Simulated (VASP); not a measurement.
# YN (Fm-3m) in VASP: a series of runs, part 2 of 3

VASP 6.6.1.

### Step 3. G0W0 quasiparticle levels, PBEsol

The input, POSCAR:

```
YN
1.0
    0.0000000000      2.4385000000      2.4385000000
    2.4385000000      0.0000000000      2.4385000000
    2.4385000000      2.4385000000      0.0000000000
Y N
1 1
Direct
    0.0000000000      0.0000000000      0.0000000000
    0.5000000000      0.5000000000      0.5000000000
```

The input, INCAR.step1:

```
PREC = Accurate
ENCUT = 450
EDIFF = 1E-8
ISMEAR = 0
SIGMA = 0.01
LREAL = False
LASPH = True
NELM = 80
ALGO = Normal
LWAVE = True
LCHARG = False
GGA = PS
```

The input, INCAR.step2:

```
PREC = Accurate
ENCUT = 450
EDIFF = 1E-8
ISMEAR = 0
SIGMA = 0.01
LREAL = False
LASPH = True
NELM = 1
ALGO = Exact
LWAVE = True
LCHARG = False
GGA = PS
NBANDS = 46
LOPTICS = True
ISTART = 1
```

The input, INCAR.step3:

```
PREC = Accurate
ENCUT = 450
EDIFF = 1E-8
ISMEAR = 0
SIGMA = 0.01
LREAL = False
LASPH = True
ALGO = EVGW0
LWAVE = True
LCHARG = False
GGA = PS
NELMGW = 1
NBANDS = 46
ENCUTGW = 100
NOMEGA = 48
PRECFOCK = Fast
ISTART = 1
NBANDSGW = 16
```

The input, INCAR.step4:

```
PREC = Accurate
ENCUT = 450
EDIFF = 1E-8
ISMEAR = 0
SIGMA = 0.01
LREAL = False
LASPH = True
ALGO = BSE
LWAVE = False
LCHARG = False
GGA = PS
NBANDS = 46
ENCUTGW = 100
NBANDSO = 3
NBANDSV = 6
ANTIRES = 0
OMEGAMAX = 20
PRECFOCK = Fast
ISTART = 1
NBSEEIG = 10
```

The input, KPOINTS:

```
regular mesh
0
Gamma
  5 5 5
```

Potentials or basis: VASP PAW PBE potentials, release 64 (Y_sv_GW, N_GW).

Launch:

```
cat potpaw_PBE.64/Y_sv_GW/POTCAR potpaw_PBE.64/N_GW/POTCAR > POTCAR
cp INCAR.step1 INCAR
mpirun -np 1 vasp_std > vasp.out
cp INCAR.step2 INCAR
mpirun -np 1 vasp_std > vasp.out
cp INCAR.step3 INCAR
mpirun -np 1 vasp_std > vasp.out
cp INCAR.step4 INCAR
mpirun -np 1 vasp_std > vasp.out
```

OUTCAR:

```text
PREC = Accurate
   ENCUT = 450
   EDIFF = 1E-8
   ISMEAR = 0
   LREAL = False
   LASPH = True
   GGA = PS
   ENCUTGW = 100
   PRECFOCK = Fast
   ISTART = 1

 ion  position               nearest neighbor table
   1  0.000  0.000  0.000-
   2  0.500  0.500  0.500-

  LATTYP: Found a face centered cubic cell.
 ALAT       =     4.8770000000

  Lattice vectors:

 A1 = (   0.0000000000,   2.4385000000,   2.4385000000)
 A2 = (   2.4385000000,   0.0000000000,   2.4385000000)
 A3 = (   2.4385000000,   2.4385000000,   0.0000000000)

Analysis of symmetry for initial positions (statically):
=====================================================================
 Subroutine PRICEL returns:
 Original cell was already a primitive cell.

 Routine SETGRP: Setting up the symmetry group for a
 face centered cubic supercell.

 Subroutine GETGRP returns: Found 48 space group operations
 (whereof 48 operations were pure point group operations)
 out of a pool of 48 trial point group operations.

The static configuration has the point symmetry O_h .

Analysis of symmetry for dynamics (positions and initial velocities):
=====================================================================
 Subroutine PRICEL returns:
 Original cell was already a primitive cell.

 Routine SETGRP: Setting up the symmetry group for a
 face centered cubic supercell.

 Subroutine GETGRP returns: Found 48 space group operations
 (whereof 48 operations were pure point group operations)
 out of a pool of 48 trial point group operations.

The dynamic configuration has the point symmetry O_h .

 Subroutine INISYM returns: Found 48 space group operations
 (whereof 48 operations are pure point group operations),
 and found     1 'primitive' translations

----------------------------------------------------------------------------------------

                                     Primitive cell

  volume of cell :      29.0000

  direct lattice vectors                    reciprocal lattice vectors
[... 46 lines left out ...]
  0.400000  0.000000  0.000000      8.000000
  0.200000  0.200000  0.000000      6.000000
  0.400000  0.200000  0.000000     24.000000
 -0.400000  0.200000  0.000000     24.000000
 -0.200000  0.200000  0.000000     12.000000
  0.400000  0.400000  0.000000      6.000000
 -0.400000  0.400000  0.000000     12.000000
 -0.400000  0.400000  0.200000     24.000000
   k-points           NKPTS =     10   k-points in BZ     NKDIM =    125   number of bands    NBANDS=     46
   number of dos      NEDOS =    301   number of ions     NIONS =      2
   total plane-waves  NPLWV =  13824
   dimension x,y,z NGX =    24 NGY =   24 NGZ =   24
   dimension x,y,z NGXF=    48 NGYF=   48 NGZF=   48
   ions per type =               1   1
   NGX,Y,Z   is equivalent  to a cutoff of  11.57, 11.57, 11.57 a.u.
   NGXF,Y,Z  is equivalent  to a cutoff of  23.14, 23.14, 23.14 a.u.
 SYSTEM =  unknown system
   PREC   = accura    normal or accurate (medium, high low for compatibility)
   ISTART =      1    job   : 0-new  1-cont  2-samecut
   ICHARG =      0    charge: 1-file 2-atom 10-const
   ISPIN  =      1    spin polarized calculation?
   LNONCOLLINEAR =      F non collinear calculations
   LSORBIT =      F    spin-orbit coupling
   LASPH  =      T    aspherical Exc in radial PAW
   ENCUT  =  450.0 eV  33.07 Ry    5.75 a.u.   5.96  5.96  5.96*2*pi/ulx,y,z
   NELM   =     60;   NELMIN=  2; NELMDL=  0     # of ELM steps
   EDIFF  = 0.1E-07   stopping-criterion for ELM
   LREAL  =      F    real-space projection
   EDIFFG = 0.1E-06   stopping-criterion for IOM
   NSW    =      0    number of steps for IOM
   IBRION =     -1    ionic relax: 0-MD 1-quasi-New 2-CG
   NFREE  =      0    steps in history (QN), initial steepest desc. (CG)
   ISIF   =      0    stress and relaxation
   ISYM   =      3    0-nonsym 1-usesym 2-fastsym
   POTIM  = 0.5000    time-step for ionic-motion
   TEBEG  =    0.0;   TEEND  =   0.0 temperature during run
   PSTRESS=    0.0 pullay stress
   NELECT =      16.0000    total number of electrons
   NUPDOWN=      -1.0000    fix difference up-down
   EMIN   =  10.00;   EMAX   =-10.00  energy-range for DOS
   EFERMI =   0.00;   METHOD = LEGACY
   ISMEAR =     0;   SIGMA  =   0.01  broadening in eV -4-tet -1-fermi 0-gaus
   EFERMI_NEDOS =   21; number of points for ismear=-14 and -15
   IALGO  =     38    algorithm
   IMIX   =      4    mixing-type and parameters
     AMIX     =   0.40;   BMIX     =  1.00
     AMIX_MAG =   1.60;   BMIX_MAG =  1.00
  volume/ion in A,a.u.               =      14.50        97.85
  Fermi-wavevector in a.u.,A,eV,Ry     =   1.342710  2.537353 24.529520  1.802869
  Thomas-Fermi vector in A             =   2.470842
   LORBIT       =      0    0 simple, 1 ext, 2 COOP (PROOUT), +10 PAW based schemes
   GGA     = PS    functional components
   LHFCALC =     T    Hartree Fock is set to
   PRECFOCK=fast      Normal, Fast or Accurate (Low or Medium for compatibility)
   ENCUT4O =  -1.0   cutoff for four orbital integrals eV
   NKREDX  =     1    reduce k-point grid by
   NKREDY  =     1    reduce k-point grid by
   NKREDZ  =     1    reduce k-point grid by
   AEXX    =    1.0000 exact exchange contribution
   HFSCREEN=    0.0000 screening length (either q_TF or 0.3 A-1)
   HFSCREENC=   0.0000 screening length for correlation (either q_TF or 0.3 A-1)
   ENCUTFOCK=  -1.0 apply spherical cutoff to Coloumb kernel
   IVDW    =     0    specifies the selected vdW correction
   LEPSILON=     F    determine dielectric tensor
   LRPA    =     F    only Hartree local field effects (RPA)
   LRPAFORCE           =     F    calculate RPA forces
   ENCUTGW             = 100.0    cutoff for response function in eV
   ENCUTGWSOFT         =  80.0    soft cutoff for Coulomb kernel in GW response function in eV
   ENCUTLF             =  -1.0    cutoff for local field effects
   NELMGW              =     1    number of iterations in solving QP/BSE equation
   NELMHF              =     1    number of iterations in the inner HF iteration
   NKREDLFX            =     1    NKREDLFY  =   1   NKREDLFZ  =   1
 non-spin polarized calculation
 Gauss-broadening in eV      SIGMA  =   0.01
  energy-cutoff  :      450.00
  volume of cell :       29.00
 maximum number of plane-waves:       635
  NGX = 14; NGY = 14; NGZ = 14
   NGX = 11   NGY = 11   NGZ = 11
 maximum number of plane-waves:        73
 NGX is ok and might be reduce to    14

 BSE (scaLAPACK) attempting allocation of   0.081 Gbyte  rank=   2250

=======================================================================
```

OUTCAR.step2:

```text
PREC = Accurate
   ENCUT = 450
   EDIFF = 1E-8
   ISMEAR = 0
   LREAL = False
[... 769 lines left out ...]
     0.00000    44.09718    44.09718    44.09718    -0.00000    -0.00000     0.00000
     1.19530   -10.76310   -10.76310   -10.76310    -0.00000    -0.00000     0.00000
     2.39060     1.86387     1.86387     1.86387    -0.00000    -0.00000     0.00000
     3.58590     2.29824     2.29824     2.29824     0.00000     0.00000    -0.00000
     4.78120     4.90831     4.90831     4.90831    -0.00000     0.00000     0.00000
     5.97650     5.99942     5.99942     5.99942    -0.00000    -0.00000     0.00000
[... 92 lines left out ...]
   117.13945     0.94648     0.94648     0.94648     0.00000     0.00000    -0.00000
   118.33475     0.94762     0.94762     0.94762     0.00000     0.00000    -0.00000
```

Run time: 2.1 min. Hardware: 1 thread of Intel Xeon Platinum 8488C (Sapphire Rapids), shared host; peak memory 0.48 GiB.

What came out:

```
Band gap on the k mesh, mean-field level : 0.25 eV, indirect (least direct gap 0.70 eV)
Quasiparticle gap                        : 0.84 eV
Least direct quasiparticle gap           : 1.34 eV
```

Mean-field levels at points of the mesh, in eV from the valence-band top:
```csv
k point,band 6,band 7,band 8,band 9,band 10,band 11
"(0.00, 0.00, 0.00)",0.00,0.00,0.00,3.07,3.07,3.07
```

Dielectric function (mean over the directions given):
| energy (eV) | real part | imaginary part |
| --- | --- | --- |
| 0.32 | 34.59 | 1.32 |
| 0.96 | 69.35 | 22.61 |
| 1.60 | -22.09 | 8.96 |
| 2.32 | 2.20 | 2.06 |
| 2.96 | -2.20 | 4.96 |
| 3.68 | 1.11 | 4.25 |
| 4.32 | -4.46 | 9.44 |
| 5.04 | 3.79 | 2.78 |
| 5.69 | 4.00 | 4.01 |
| 6.41 | -1.64 | 7.94 |
| 7.05 | 7.97 | 4.15 |
| 7.69 | 2.59 | 5.89 |
| 8.41 | -5.64 | 7.31 |
| 9.05 | 1.09 | 7.51 |
| 9.77 | 0.82 | 5.17 |
| 10.41 | -4.21 | 3.05 |
| 11.13 | -4.15 | 2.78 |
| 11.77 | -2.71 | 0.55 |
| 12.49 | -2.40 | 0.57 |
| 13.13 | -0.89 | 0.56 |
| 13.77 | -1.15 | 1.29 |
| 14.49 | -1.66 | 1.00 |
| 15.14 | -1.05 | 0.29 |
| 15.86 | -0.96 | 0.08 |
| 16.50 | -0.62 | 0.04 |
| 17.22 | -0.39 | 0.03 |
| 17.86 | -0.24 | 0.02 |
| 18.58 | -0.11 | 0.02 |
| 19.22 | -0.01 | 0.01 |
| 19.94 | 0.08 | 0.01 |

Lowest excitation energies (eV) and strengths:
```tsv
energy	strength
1.194	0
1.194	0
1.194	0
1.200	154
1.200	154
1.200	154
1.256	0
1.256	0
1.256	0
1.258	0
```

Caveat: the k mesh is coarse (spacing up to 0.45 Å⁻¹), so the values aren't converged; screening cutoff and mesh are small and nothing is extrapolated, so the quasiparticle values aren't converged; spectra need much finer meshes, so this one isn't converged; an odd mesh through Γ misses points on the zone boundary, where band edges often lie.

(Continued in part 3 of 3.)
